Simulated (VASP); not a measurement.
# SiAs5 (P-43m) in VASP: notebook, part 2 of 2

VASP 6.6.1.

**4. Single point, PBE**

This run uses another cell than the first one, of 28.33 Å³/atom, 1.070 times its volume.

Contents of INCAR:

```
  PREC = Accurate
  ENCUT = 520
  EDIFF = 1E-7
  ISMEAR = 0
  SIGMA = 0.1
  LREAL = F
  LASPH = T
  NELM = 60
  ALGO = Normal
  ISIF = 2
  LWAVE = F
  LCHARG = F
  GGA = PE
  NBANDS = 24
```

Contents of KPOINTS:

```
regular mesh
0
Gamma
  8 8 8
```

Contents of POSCAR:

```
SiAs5
1.0
    5.5391812735      0.0000000000      0.0000000000
    0.0000000000      5.5391812735      0.0000000000
    0.0000000000      0.0000000000      5.5391812735
Si As
1 5
Direct
    0.5000000000      0.5000000000      0.5000000000
    0.7428849261      0.7428849261      0.7428849261
    0.2571150739      0.2571150739      0.7428849261
    0.2571150739      0.7428849261      0.2571150739
    0.7428849261      0.2571150739      0.2571150739
    0.0000000000      0.0000000000      0.0000000000
```

Command:

```sh
$ cat potpaw_PBE.64/Si/POTCAR potpaw_PBE.64/As/POTCAR > POTCAR
$ mpirun -np 1 vasp_std > vasp.out
```

It took 57 s on 1 thread of Intel Xeon 6975P-C (Granite Rapids), shared host; peak memory 0.3 GiB.

The run converged. Its results:

* Free energy: -23.1236 eV
* Pressure: 0.2 GPa

Levels at points of the mesh, in eV from the Fermi level:
```
           k point  band 12  band 13  band 14  band 15  band 16  band 17
(0.00, 0.00, 0.00)    -0.03    -0.03    -0.03     0.49     0.49     0.49
(0.50, 0.00, 0.00)    -1.52    -0.79    -0.79    -0.39    -0.14    -0.14
(0.50, 0.50, 0.00)    -2.23     0.08     0.08     0.46     0.51     0.66
(0.50, 0.50, 0.50)    -1.45     0.47     0.47     1.01     1.01     1.01
```

**5. Relaxation of cell and atoms, PBE**

Contents of INCAR:

```
SYSTEM = SiAs5
  PREC = Accurate
  ENCUT = 600
  EDIFF = 1E-6
  ISMEAR = 0
  SIGMA = 0.1
  LREAL = .False.
  LASPH = .True.
  NELM = 100
  ALGO = Normal
  ISIF = 3
  LWAVE = .False.
  LCHARG = .False.
  GGA = PE
  IBRION = 2
  NSW = 90
  EDIFFG = -0.04
```

Contents of KPOINTS:

```
regular mesh
0
Gamma
  4 4 4
  0 0 0
```

Contents of POSCAR:

```
SiAs5
1.0
    5.4163159300      0.0000000000      0.0000000000
    0.0000000000      5.4163159300      0.0000000000
    0.0000000000      0.0000000000      5.4163159300
Si As
1 5
Direct
    0.5000000000      0.5000000000      0.5000000000
    0.7274445700      0.7274445700      0.7274445700
    0.2725554300      0.2725554300      0.7274445700
    0.2725554300      0.7274445700      0.2725554300
    0.7274445700      0.2725554300      0.2725554300
    0.0000000000      0.0000000000      0.0000000000
```

Command:

```sh
$ cat potpaw_PBE.64/Si/POTCAR potpaw_PBE.64/As/POTCAR > POTCAR
$ mpirun -np 1 vasp_std > vasp.out
```

Wall time 68 s (1 thread of Intel Xeon 6975P-C (Granite Rapids), shared host); peak memory 0.34 GiB.

It converged, with:

* Free energy: -23.2177 eV
* Relaxed volume: 28.23 Å³/atom
* Relaxed cell: a = 5.533 Å, b = 5.533 Å, c = 5.533 Å, α = 90.00°, β = 90.00°, γ = 90.00°
* Space group after relaxing (to 0.05 Å): P-43m (No. 215)
* Energy gained by relaxing: 158.7 meV/atom
* Ionic steps: 5
* Pressure after relaxing: 0.1 GPa
* Largest force after relaxing: 0.034 eV/Å

Forces in eV/Å, atoms in the order of the input:
```
Si   0.000  0.000  0.000
As   0.020  0.020  0.020
As  -0.020 -0.020  0.020
As  -0.020  0.020 -0.020
As   0.020 -0.020 -0.020
As   0.000  0.000  0.000
```

Step by step:
```
step  energy change (eV)  largest force (eV/Å)  pressure (GPa)  volume (Å³)
   1              0.0000                2.8764            6.59       158.90
   2             -0.7905                0.0364           -3.10       185.28
   3             -0.8616                0.4867           -1.59       178.06
   4             -0.9414                0.2098           -0.52       172.25
   5             -0.9521                0.0339            0.13       169.40
```

Final structure:
```
Si As
1.0
     5.53310    0.00000    0.00000
     0.00000    5.53310    0.00000
     0.00000    0.00000    5.53310
Si As
1 5
Direct
  0.50000 0.50000 0.50000
  0.74296 0.74296 0.74296
  0.25704 0.25704 0.74296
  0.25704 0.74296 0.25704
  0.74296 0.25704 0.25704
  0.00000 0.00000 0.00000
```

Levels at points of the mesh, in eV from the Fermi level:
```tsv
k point	band 12	band 13	band 14	band 15	band 16	band 17
(0.00, 0.00, 0.00)	-0.05	-0.05	-0.05	0.48	0.48	0.48
(0.50, 0.00, 0.00)	-1.54	-0.81	-0.81	-0.41	-0.16	-0.16
(0.50, 0.50, 0.00)	-2.26	0.06	0.06	0.45	0.50	0.65
(0.50, 0.50, 0.50)	-1.47	0.46	0.46	1.00	1.00	1.00
```

**6. Relaxation of cell and atoms, PBE**

This run uses another cell than the first one, of 28.20 Å³/atom, 1.065 times its volume.

Contents of INCAR:

```
PREC     = Accurate       # precision mode
ENCUT    = 600            # plane-wave cutoff, eV
EDIFF    = 1E-6           # SCF threshold, eV
ISMEAR   = 0              # smearing method
SIGMA    = 0.1            # smearing width, eV
LREAL    = F              # projectors in reciprocal space
LASPH    = T              # aspherical terms in the spheres
NELM     = 100            # most SCF steps
ALGO     = Normal         # electronic algorithm
ISIF     = 3              # what is computed and relaxed
LWAVE    = F              # write WAVECAR
LCHARG   = F              # write CHGCAR
GGA      = PE             # functional
IBRION   = 2              # ionic algorithm
NSW      = 100            # ionic steps
EDIFFG   = -0.01          # ionic threshold
```

Contents of KPOINTS:

```
Automatic mesh
0
Gamma
  8 8 8
```

Contents of POSCAR:

```
SiAs5
1.0
    5.5310116716      0.0000000000      0.0000000000
    0.0000000000      5.5310116716      0.0000000000
    0.0000000000      0.0000000000      5.5310116716
Si As
1 5
Direct
    0.5000000000      0.5000000000      0.5000000000
    0.7430288072      0.7430288072      0.7430288072
    0.2569711928      0.2569711928      0.7430288072
    0.2569711928      0.7430288072      0.2569711928
    0.7430288072      0.2569711928      0.2569711928
    0.0000000000      0.0000000000      0.0000000000
```

Potentials or basis: VASP PAW PBE potentials, release 64 (Si, As).

Command:

```sh
$ cat potpaw_PBE.64/Si/POTCAR potpaw_PBE.64/As/POTCAR > POTCAR
$ mpirun -np 1 vasp_std > vasp.out
```

It took 6.4 min on 1 thread of Oxide Virtual Turin-like, shared host; peak memory 0.37 GiB.

The run converged. Its results:

| Quantity | Value |
| --- | --- |
| Free energy | -23.1242 eV |
| Relaxed volume | 28.45 Å³/atom |
| Relaxed cell | a = 5.548 Å, b = 5.548 Å, c = 5.548 Å, α = 90.00°, β = 90.00°, γ = 90.00° |
| Space group after relaxing (to 0.05 Å) | P-43m (No. 215) |
| Energy gained by relaxing | 0.3 meV/atom |
| Ionic steps | 5 |
| Pressure after relaxing | 0.0 GPa |
| Largest force after relaxing | 0.005 eV/Å |

Forces on the atoms (eV/Å):
```
Si   0.000  0.000  0.000
As  -0.003 -0.003 -0.003
As   0.003  0.003 -0.003
As   0.003 -0.003  0.003
As  -0.003  0.003  0.003
As   0.000  0.000  0.000
```

Step by step:
| step | energy change (eV) | largest force (eV/Å) | pressure (GPa) | volume (Å³) |
| --- | --- | --- | --- | --- |
| 1 | 0.0000 | 0.0130 | 0.37 | 169.21 |
| 2 | -0.0018 | 0.0148 | -0.02 | 170.81 |
| 3 | -0.0018 | 0.0144 | -0.01 | 170.76 |
| 4 | -0.0018 | 0.0144 | 0.00 | 170.73 |
| 5 | -0.0018 | 0.0052 | 0.00 | 170.73 |

Final structure:
```yaml
crystal:
  lattice:
    - [5.54757, 0.00000, 0.00000]
    - [0.00000, 5.54757, 0.00000]
    - [0.00000, 0.00000, 5.54757]
  atoms:
    - { symbol: Si, position: [0.50000, 0.50000, 0.50000] }
    - { symbol: As, position: [0.74290, 0.74290, 0.74290] }
    - { symbol: As, position: [0.25710, 0.25710, 0.74290] }
    - { symbol: As, position: [0.25710, 0.74290, 0.25710] }
    - { symbol: As, position: [0.74290, 0.25710, 0.25710] }
    - { symbol: As, position: [0.00000, 0.00000, 0.00000] }
```

Levels at points of the mesh, in eV from the Fermi level:
```tsv
k point	band 11	band 12	band 13	band 14	band 15	band 16	band 17	band 18
(0.00, 0.00, 0.00)	-2.61	-0.03	-0.03	-0.03	0.49	0.49	0.49	0.85
(0.50, 0.00, 0.00)	-1.60	-1.51	-0.78	-0.78	-0.40	-0.14	-0.14	0.03
(0.50, 0.50, 0.00)	-2.45	-2.22	0.08	0.08	0.45	0.51	0.65	0.83
(0.50, 0.50, 0.50)	-1.44	-1.44	0.47	0.47	1.00	1.00	1.00	1.17
```

**7. Summary**

| task | cell | k mesh | cutoff (eV) | gap on the mesh (eV) | pressure (GPa) | relaxed volume (Å³/atom) | largest force (eV/Å) |
| --- | --- | --- | --- | --- | --- | --- | --- |
| single point | a = 5.416 Å, 6 atoms | 4 × 4 × 4 | 520 | none | 6.6 | - | 2.88 |
| single point | a = 5.531 Å, 6 atoms | 4 × 4 × 4 | 520 | none | 0.2 | - | 0.03 |
| single point | a = 5.539 Å, 6 atoms | 8 × 8 × 8 | 520 | none | 0.2 | - | - |
| relaxation of cell and atoms | relaxed from a = 5.416 Å, 6 atoms | 4 × 4 × 4 | 600 | none | 0.1 | 28.23 | 0.03 |
| relaxation of cell and atoms | relaxed from a = 5.531 Å, 6 atoms | 8 × 8 × 8 | 600 | none | 0.0 | 28.45 | 0.01 |

Alike in all rows: level PBE; potentials or basis VASP PAW PBE potentials, release 64 (Si, As); no spin polarisation; smearing gaussian 0.1 eV.

Caveats: forces of over 1 eV/Å act on the atoms, so gaps and moduli don't describe the material at rest (some runs).

Total energies depend on the potentials used, so only differences within one code and one set of settings carry meaning.

A second look at the settings:

The output of one of the VASP runs behind these results (SiAs5, PBE, 4×4×4 mesh) holds a warning:

```
Your highest band is occupied at some k-points! Unless you are
performing a calculation for an insulator or semiconductor, without
unoccupied bands, you have included TOO FEW BANDS!! Please increase
the parameter NBANDS in file INCAR to ensure that the highest band
is unoccupied at all k-points. It is always recommended to include
a few unoccupied bands to accelerate the convergence of
molecular-dynamics runs (even for insulators or semiconductors),
since the presence of unoccupied bands improves wavefunction
prediction and helps to suppress 'band-crossings'.
```

With 18 bands the highest one wasn't always empty. A run without an empty band can't tell whether further states should be occupied, and if they should, its results are off.

So the calculation was run again with this line in the INCAR, all else as before:

```
NBANDS = 26
```

The warning no longer appears.

|  | first run | second run |
| --- | --- | --- |
| energy per atom, σ → 0 (eV) | -3.8675 | -3.8675 |
| relaxed volume per atom (Å³) | 28.23 | 28.23 |
| relaxed length of the first cell vector (Å) | 5.533 | 5.533 |

Here the values hardly move, which could only be known by checking.

Both runs used VASP 6.6.1, the later one in a build with local bug fixes. The second took 169 s on one core of an Intel Xeon 6975P-C, on a shared host.
